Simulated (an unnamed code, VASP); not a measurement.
# Cross-check of TiPt (Pt-Ti stack, (100) layers) between VASP and the unnamed code, part 2 of 2

Wanted: the spread between two codes on one cell, functional and k mesh. The cell is taken from a series of runs on this material, whose earlier steps may have relaxed, scaled, displaced or heated it; both programs get it as it stands.

VASP 6.6.1 and the unnamed code.

So far: The structure; VASP: zone-centre phonons, PBEsol.

**3. The unnamed code: zone-centre phonons, PBEsol**

Level of this step: the unnamed code beside VASP: Kohn-Sham DFT, plane waves, PBEsol (unnamed code).

The unnamed code runs on its PAW soft_1 files.

The same cell, functional, mesh and smearing now go to the unnamed code, which takes its cutoff from its data sets.

input.yaml reads:

```yaml
crystal:
  lattice:
    - [2.748092233, 0.0, 0.0]
    - [0.0, 2.748092233, 0.0]
    - [0.0, 0.0, 27.9332573082]
  atoms:
    - { symbol: Pt, position: [0.0, 0.0, 0.2027543643] }
    - { symbol: Ti, position: [0.5, 0.5, 0.2650260258] }
  periodic: [true, true, false]
kpoints:
  mp_grid: { grid: [20, 20, 1] }
hamiltonian:
  xc: pbesol
  pseudopotentials: { kind: paw, paw: { folder: soft_1 }, xc_functional: pbe }
scf:
  occupations: { method: fermi_dirac, width: 0.1 }
output:
  eigenvalues: true
phonons:
  method: dfpt
  qpoints: [[0, 0, 0], [0.0, 0.25, 0.0], [0.0, 0.5, 0.0]]
```

Started as:

```console
$ dft run input.yaml --threads 4 --pin off --max-ram 12288MiB --backend cpu --events-out ev --progress --plain --runs-dir out
```

Numbers of over 12 decimals in the logs are rounded to 6 here.

Log:

```text
Engine: dft, aarch64-unknown-linux-gnu
Pseudopotentials: kind: paw
Pseudopotential: Pt, paw, valence charge 18, recommended cutoff 420 eV (normal), soft_1/Pt.paw
Pseudopotential: Ti, paw, valence charge 12, recommended cutoff 420 eV (normal), soft_1/Ti.paw
Functional definition: PBEsol
  exchange = pbesol_x
  correlation = pbesol_c
Crystal: 2 atoms, lattice volume = 210.952 Å³
Basis set: ecut = 420 eV, 4185 PW (Γ), exchange–correlation on 40×40×384 points (8 copies of the dense FFT grid, shifted against one another)
Bands: 19, of which v1, the nominal top of the filled ones, is band 15 counted from 1 (14 counted from 0)
Symmetry: 8 space group operations
k-points: 66 of 400
Non-local potential: Pt, projectors of the file, l = 0: 3, l = 1: 2, l = 2: 2, l = 3: 1
Non-local potential: Ti, projectors of the file, l = 0: 3, l = 1: 2, l = 2: 3, l = 3: 1
PAW form: soft (Blöchl's): semilocal exchange-correlation on the pseudo side does not see the compensation charge
PAW frozen core: Pt, regenerated for the run's functional, and the local potential with it (the file was generated under x = pbe(κ = 0.804, μ = 0.219515), c = pbe(β = 0.066725))
PAW frozen core: Ti, regenerated for the run's functional, and the local potential with it (the file was generated under x = pbe(κ = 0.804, μ = 0.219515), c = pbe(β = 0.066725))
PAW one-centre angular grid: Pt, 590 points (default); XC on 64 Gauss nodes
PAW one-centre angular grid: Ti, 590 points (default); XC on 64 Gauss nodes
Initial density: superposition of atomic densities (neutral atoms: chi_scale 0, normalization atom)
Initial wavefunctions: pseudopotential atomic-orbital guess
Functional: x = pbesol(κ = 0.804, μ = 0.123457), c = pbesol(β = 0.046)
SCF iter   1: F=—  HF=-14861.056629 eV  |F-HF|=—  |Δ(HF+E_count)|=         —  Δρ=6.28e-2  dr2=3.48e1  ethr=3.10e-3  ⟨swp⟩=12.9  Hψ=10670  notcnv=0
preconditioner: auto → LDOS  [metal: Δε(μ)=0.023 eV  Ē_g=4.391 eV  σ=0.100 eV  W_gap=0.06  n_scr=16 (ndim 8)  ℏωp=9.6 eV  f_vac=0.769  D(μ)=3.15/eV (n_scr^D=14)  β→1.0]
SCF iter   2: F=—  HF=-14861.010435 eV  |F-HF|=—  |Δ(HF+E_count)|=   4.62e-2  Δρ=4.91e-2  dr2=1.64e1  ethr=3.10e-3  ⟨swp⟩=5.0  Hψ=4578  notcnv=0
SCF iter   3: F=—  HF=-14858.598840 eV  |F-HF|=—  |Δ(HF+E_count)|=    2.41e0  Δρ=1.37e-2  dr2=6.68e-1  ethr=3.10e-3  ⟨swp⟩=4.1  Hψ=4183  notcnv=0
SCF iter   4: F=—  HF=-14858.514106 eV  |F-HF|=—  |Δ(HF+E_count)|=   8.47e-2  Δρ=3.68e-3  dr2=3.64e-2  ethr=2.23e-3  ⟨swp⟩=3.1  Hψ=2810  notcnv=0
SCF iter   5: F=—  HF=-14858.516482 eV  |F-HF|=—  |Δ(HF+E_count)|=   2.38e-3  Δρ=1.95e-3  dr2=9.49e-3  ethr=1.21e-4  ⟨swp⟩=3.5  Hψ=2847  notcnv=0
SCF iter   6: F=—  HF=-14858.518365 eV  |F-HF|=—  |Δ(HF+E_count)|=   1.88e-3  Δρ=7.72e-4  dr2=8.08e-4  ethr=3.16e-5  ⟨swp⟩=3.7  Hψ=2519  notcnv=0
SCF iter   7: F=—  HF=-14858.518730 eV  |F-HF|=—  |Δ(HF+E_count)|=   3.65e-4  Δρ=2.89e-4  dr2=2.06e-4  ethr=2.69e-6  ⟨swp⟩=3.2  Hψ=2657  notcnv=0
SCF iter   8: F=—  HF=-14858.518747 eV  |F-HF|=—  |Δ(HF+E_count)|=   1.68e-5  Δρ=7.23e-5  dr2=9.90e-6  ethr=6.88e-7  ⟨swp⟩=3.0  Hψ=2261  notcnv=0
SCF iter   9: F=—  HF=-14858.518760 eV  |F-HF|=—  |Δ(HF+E_count)|=   1.30e-5  Δρ=2.47e-5  dr2=1.61e-6  ethr=3.30e-8  ⟨swp⟩=3.5  Hψ=2795  notcnv=0
SCF iter  10: F=—  HF=-14858.518750 eV  |F-HF|=—  |Δ(HF+E_count)|=   1.04e-5  Δρ=1.02e-5  dr2=2.48e-7  ethr=5.35e-9  ⟨swp⟩=3.9  Hψ=2662  notcnv=0
SCF iter  11: F=—  HF=-14858.518750 eV  |F-HF|=—  |Δ(HF+E_count)|=   1.66e-7  Δρ=2.87e-6  dr2=1.29e-8  ethr=8.27e-10  ⟨swp⟩=3.7  Hψ=2745  notcnv=0
SCF iter  12: F=—  HF=-14858.518750 eV  |F-HF|=—  |Δ(HF+E_count)|=   8.84e-8  Δρ=1.04e-6  dr2=1.72e-9  ethr=4.30e-11  ⟨swp⟩=3.6  Hψ=2789  notcnv=0
SCF iter  13: F=—  HF=-14858.518750 eV  |F-HF|=—  |Δ(HF+E_count)|=   1.66e-8  Δρ=3.07e-7  dr2=1.32e-10  ethr=5.74e-12  ⟨swp⟩=3.7  Hψ=2873  notcnv=0
SCF iter  14: F=—  HF=-14858.518750 eV  |F-HF|=—  |Δ(HF+E_count)|=   3.46e-9  Δρ=9.43e-8  dr2=1.25e-11  ethr=1.00e-12  ⟨swp⟩=3.5  Hψ=2430  notcnv=0
SCF iter  15: F=-14858.518750 eV  HF=-14858.518750 eV  |F-HF|=8.91e-11  |Δ(HF+E_count)|=  3.77e-10  Δρ=3.18e-8  dr2=2.01e-12  ethr=1.00e-12  ⟨swp⟩=13.3  Hψ=9633  notcnv=0
SCF 1 converged in 15 iterations: F = -14858.518750 eV  dr2 = 2.01e-12
  greatest PAW one-centre occupation: 1.000 electrons in one spin orbital (limit 2), on the Pt atom at site 0 (counted from 0), in its partial waves of l = 0
NSCF: frozen V_eff on 66 k-points
NSCF: frozen V_eff on 121 k-points
DFPT response loops at q = (0, 0, 0) (fractional): preconditioner auto → none (partly filled bands, converged f_vac=0.776); β = 0.50; Broyden in place of MSR1
NSCF: frozen V_eff on 440 k-points
DFPT response loops at q = (0, 0.25, 0) (fractional): mixed as the last ones told, above
NSCF: frozen V_eff on 242 k-points
DFPT response loops at q = (0, 0.5, 0) (fractional): mixed as the last ones told, above
SCF converged after 15 iterations
Free energy (F): -14858.518750 eV
Harris-Foulkes:  -14858.518750 eV  (|F-HF|=8.91e-11)
Internal energy: -14858.396144 eV  (E = F + TS)
E sigma→0 (E₀):  -14858.457447 eV
Entropy (-TS):   -0.122606 eV (-61.303 meV/atom)
Fermi energy:    -4.639607 eV
--- Per-component energies (eV) ---
  E_band       = -1008.062647
  E_kinetic    = 879.661691
  E_local      = -65933.842566  (includes V_loc(G=0)·N_el)
  E_nonlocal   = 270.083867
  E_hartree    = 32343.545239
  E_xc         = -345.434485
  E_vxc        = -414.722952  (∫ρ·V_xc dr)
  E_paw        = -10364.414230  (= ΣΔE_a)
  E_vpaw       = -496.334262  (= ΣTr[D̂ρ^β])
  E_aug_tail   = 0.001059  (compensation charges beyond the density's cutoff)
  E_ewald      = 28291.576866
  E_core_change = 0.426416  (= ΣΔE_core)
  E_smearing   = -0.122606  (= −TS)
  E_closure    = 0.000000  (closes the sum)
  Σ components = -14858.518750   (vs F -14858.518750, Δ=0.00e0)
--- Band table (eV; the first three rows and the last of 66) ---
  k-point 0: bands = [... 11 lower, -6.7635, -6.7635, -6.1740, -5.5465, -5.4786, -4.5239, -2.4260, -2.1976]
  k-point 1: bands = [... 11 lower, -6.9226, -6.7603, -6.0512, -5.5379, -5.4922, -4.5111, -2.6955, -2.1803]
  k-point 2: bands = [... 11 lower, -7.2333, -6.7515, -5.8303, -5.7028, -5.3504, -4.4733, -3.0043, -2.1372]
  k-point 65: bands = [... 11 lower, -8.7055, -4.5917, -4.0378, -4.0378, -3.9939, -2.2344, -0.5497, 0.0322]
--- Phonons (Γ-DFPT): 4 representative perturbations + reference (Σ response iterations 25) ---
  ASR residual: 1.511e-3 → 0.000e0 eV/Å²; symmetrization residual: 1.857e-6 eV/Å²
  ASR residual per site (eV/Å²): 6.59e-4 1.51e-3
  Γ frequencies (cm⁻¹): 0.00 0.00 0.00 157.18 157.18 244.20
  non-analytic LO–TO correction: not included (Born effective charges unavailable; polar crystals: no LO–TO splitting at Γ)
--- Phonons (arbitrary-q DFPT): 3 explicit q-points ---
  q = [0, 0, 0] (of the zone-centre solve; hermiticity 4.41e-7, symmetrization 3.02e-12): -0.00 -0.00 0.00 157.18 157.18 244.20
  q = [0, 0.25, 0] (6 solved perturbations on 220 of 400 k-point pairs; hermiticity 1.21e-6, symmetrization 1.92e-9): 28.24 47.50 61.00 130.62 146.97 253.84
  q = [0, 0.5, 0] (6 solved perturbations on 121 of 400 k-point pairs; hermiticity 2.13e-7, symmetrization 3.47e-8): 67.78 101.15 102.61 103.39 203.34 268.68
  sum rule: each row above includes the acoustic sum rule's correction from the zone centre's row sums; it moved no ω² by more than (2.93 cm⁻¹)²
```

Run time: 5.6 min. Hardware: 4 threads of Arm Neoverse V1, shared host; peak memory 2.1 GiB.

In the SCF lines HF is the Harris–Foulkes energy and dr2 the Hartree energy of the density residual, in eV; the loop may stop once dr2 is under the threshold and the program's other checks hold. Hψ counts applications of the Hamiltonian.

**4. Comparison**

Known differences besides the potentials themselves: the unnamed code cuts the interaction across the vacuum, VASP repeats the sheet with a dipole correction (LDIPOL); the data sets hold 30 valence electrons in the unnamed code (on its PAW soft_1 files) and 22 in VASP; the cutoff is 420 eV in the unnamed code and 500 eV in VASP; the unnamed code makes its cores anew for this functional, VASP keeps those of its PBE data sets. Total energies have different zeros and are not compared.

Compared:

```csv
quantity,unnamed code,VASP,difference
frequency 6 of the sorted lists (cm⁻¹),244.2,418.2,-174.0
```

That frequency is where the two lists differ most. Here are all the zone-centre modes by rising frequency (cm⁻¹; imaginary ones negative). Three are rigid translations and should lie at zero:

```csv
program,modes
unnamed code,"0.0, 0.0, 0.0, 157.2, 157.2, 244.2"
VASP,"-132.9, -0.3, -0.3, 158.4, 158.4, 418.2"
```

Not compared: the zone-centre modes one by one (VASP has an acoustic mode far from zero). Where the cell holds vacuum, a pressure given here is an average over it and none of the material.

**5. Summary of results**

```json
{
  "difference in frequency 6 of the sorted lists (zone-centre phonons, PBEsol)": "-174 cm⁻¹"
}
```

What this shows: The difference in frequency 6 of the sorted lists is -174 cm⁻¹ (zone-centre phonons, PBEsol). The data sets hold unlike numbers of valence electrons (30 in the unnamed code and 22 in VASP), so part of the differences may come from the potentials. What causes the difference of the zone-centre phonons, PBEsol pair stays open here. Such differences can come from data sets, numerical settings and the points named under the comparisons, not from the functional's error against experiment.

**Rerun: the dipole correction in a response run**

The main run discussed here is from an earlier part, so its input isn't shown above.

The input of VASP's phonon run of TiPt at PBEsol combines linear response (IBRION = 8) with the dipole correction (LDIPOL). VASP doesn't warn of that, but in this version the combination can spoil the modes that move atoms along the normal. The modes show it: a free slab can be moved in any direction at no cost, so three of them must be zero, yet only two lie within 10 cm⁻¹ of zero.

The rerun leaves the dipole correction out. Changes to INCAR:

```diff
-LDIPOL = .TRUE.
-IDIPOL = 3
-DIPOL = 0.5 0.5 0.234
-LVHAR = .TRUE.
```

VASP rounds the bands to 32 for these ranks. Before and after:

| run | LDIPOL |
| --- | --- |
| first run | on |
| rerun | off |
| finite displacements | on |

The modes in cm⁻¹, with imaginary ones negative and each column sorted, so that a row need not be the same vibration throughout:

| no. | first run | rerun | finite displacements | unnamed code, unchanged |
| --- | --- | --- | --- | --- |
| 1 | -132.9 | -0.3 | -0.2 | 0.0 |
| 2 | -0.3 | -0.3 | -0.2 | 0.0 |
| 3 | -0.3 | 0.0 | 0.0 | 0.0 |
| 4 | 158.4 | 158.4 | 158.1 | 157.2 |
| 5 | 158.4 | 158.4 | 158.1 | 157.2 |
| 6 | 418.2 | 244.7 | 244.4 | 244.2 |

Finite displacements (IBRION = 6) are an independent check, and do work with the dipole correction. Row by row, the rerun and that check differ by at most 0.3 cm⁻¹. The first run was on 1 × NVIDIA H100 80GB HBM3 (shared with other runs) with 1 MPI rank × 4 threads of AMD EPYC 7R13 (Zen 3), shared host. The new runs used another build of VASP 6.6.1, on 16 MPI ranks of AMD EPYC (Zen 4) in a virtual machine, shared host.

Row by row, the first run and the rerun differ most at no. 1 (-132.9 against -0.3 cm⁻¹) and no. 6 (418.2 against 244.7 cm⁻¹). Row by row, the rerun and the unnamed code differ by at most 1.2 cm⁻¹. These values supersede the first ones. Other numbers and conclusions above still rest on the first settings, and may be off too.

[Lines on the potential files, build, host, timing and source positions are cut from VASP's logs without a mark.]

[Logs are printed without paths, hosts, clocks, repeated set-up lines and the standing remarks that a program may print on its own settings, such as how far it seeks lower states.]

[Hosts, paths, dates, database ids (printed as entryN), source tags and the programs' standing remarks are cut or masked in the printed files.]

[VASP runs that did not converge can be left out without a line of their own.]
